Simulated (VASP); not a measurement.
Here is a VASP 6.6.1 calculation.

File POSCAR:

```
SrTe
1.0
    4.0879160000      0.0000000000      0.0000000000
    0.0000000000      4.0879160000      0.0000000000
    0.0000000000      0.0000000000      4.0879160000
Te Sr
1 1
Direct
    0.5000000000      0.5000000000      0.5000000000
    0.0000000000      0.0000000000      0.0000000000
```

Contents of INCAR.step1:

```
PREC = Accurate
ENCUT = 450
EDIFF = 1E-8
ISMEAR = 0
SIGMA = 0.01
LREAL = False
LASPH = True
NELM = 60
ALGO = Normal
LWAVE = True
LCHARG = False
GGA = CA
```

INCAR.step2

```
PREC = Accurate
ENCUT = 450
EDIFF = 1E-8
ISMEAR = 0
SIGMA = 0.01
LREAL = False
LASPH = True
NELM = 1
ALGO = Exact
LWAVE = True
LCHARG = False
GGA = CA
NBANDS = 446
LOPTICS = True
ISTART = 1
```

The input INCAR.step3:

```
PREC = Accurate
ENCUT = 450
EDIFF = 1E-8
ISMEAR = 0
SIGMA = 0.01
LREAL = False
LASPH = True
ALGO = EVGW0
LWAVE = False
LCHARG = False
GGA = CA
NELMGW = 4
NBANDS = 446
ENCUTGW = 200
NOMEGA = 48
PRECFOCK = Fast
ISTART = 1
NBANDSGW = 16
```

KPOINTS

```
Automatic mesh
0
Gamma
  4 4 4
```

Potentials or basis: VASP PAW LDA potentials, release 64 (Te_GW, Sr_sv_GW).

Run with:

```bash
$ cat potpaw_LDA.64/Te_GW/POTCAR potpaw_LDA.64/Sr_sv_GW/POTCAR > POTCAR
$ cp INCAR.step1 INCAR
$ mpirun -np 1 vasp_std > vasp.out
$ cp INCAR.step2 INCAR
$ mpirun -np 1 vasp_std > vasp.out
$ cp INCAR.step3 INCAR
$ mpirun -np 1 vasp_std > vasp.out
```

Task: Estimate the quasiparticle gap.

Result: 1.57 eV.

Task: Predict the least direct quasiparticle gap.

Result: 1.57 eV.

Task: What does it give for the band gap on the k mesh, mean-field level?

Result: 0.31 eV, direct.

Quasiparticle gap after each update of the energies (eV): 1.37, 1.54, 1.56, 1.57

Caveat: screening cutoff and mesh are small and nothing is extrapolated, so the quasiparticle values aren't converged; spin-orbit coupling is left out, which moves the levels of the heavy elements. A k mesh can miss the band edges.

The VASP run behind this (2 atoms in its input) took 54 min on one MPI rank of Intel Xeon Platinum 8488C (Sapphire Rapids). The host was shared with other jobs, which can slow a run.

Checking the settings:

The output of the VASP run above holds a warning:

```
Automatic setting of frequency mesh for GW failed. Frequency mesh
properly not suitable for determining QP energies. Consider
increasing number of kpoints.
```

The frequency grid, with NOMEGA = 48 and OMEGAMAX left to VASP, is too coarse for a Kohn–Sham gap of 0.31 eV. The warning speaks of k-points, but it appears when OMEGAMAX/NOMEGA is more than about half the Kohn–Sham gap, and a denser frequency grid ends it on the same k mesh.

So the calculation was run again with these lines in the INCAR, all else as before:

```
NOMEGA = 208
OMEGAMAX = 30
```

The warning no longer appears. A third run, with NOMEGA = 320, tests whether that is enough.

|  | first run | second run | third run |
| --- | --- | --- | --- |
| quasiparticle gap (eV) | 1.57 | 1.46 | 1.45 |

The coarse grid made the gap 0.11 eV wider than the second run's. Refining further moves it by only 0.01 eV, so about 1.45 eV is the value to keep from these settings. The k mesh, the bands and the response cutoff are unchanged, so this says nothing about their convergence.

All runs used VASP 6.6.1, the later ones in a build with local bug fixes that don't change this comparison. The second took 48 min on one core of an Intel Xeon 6975P-C, on a shared host.
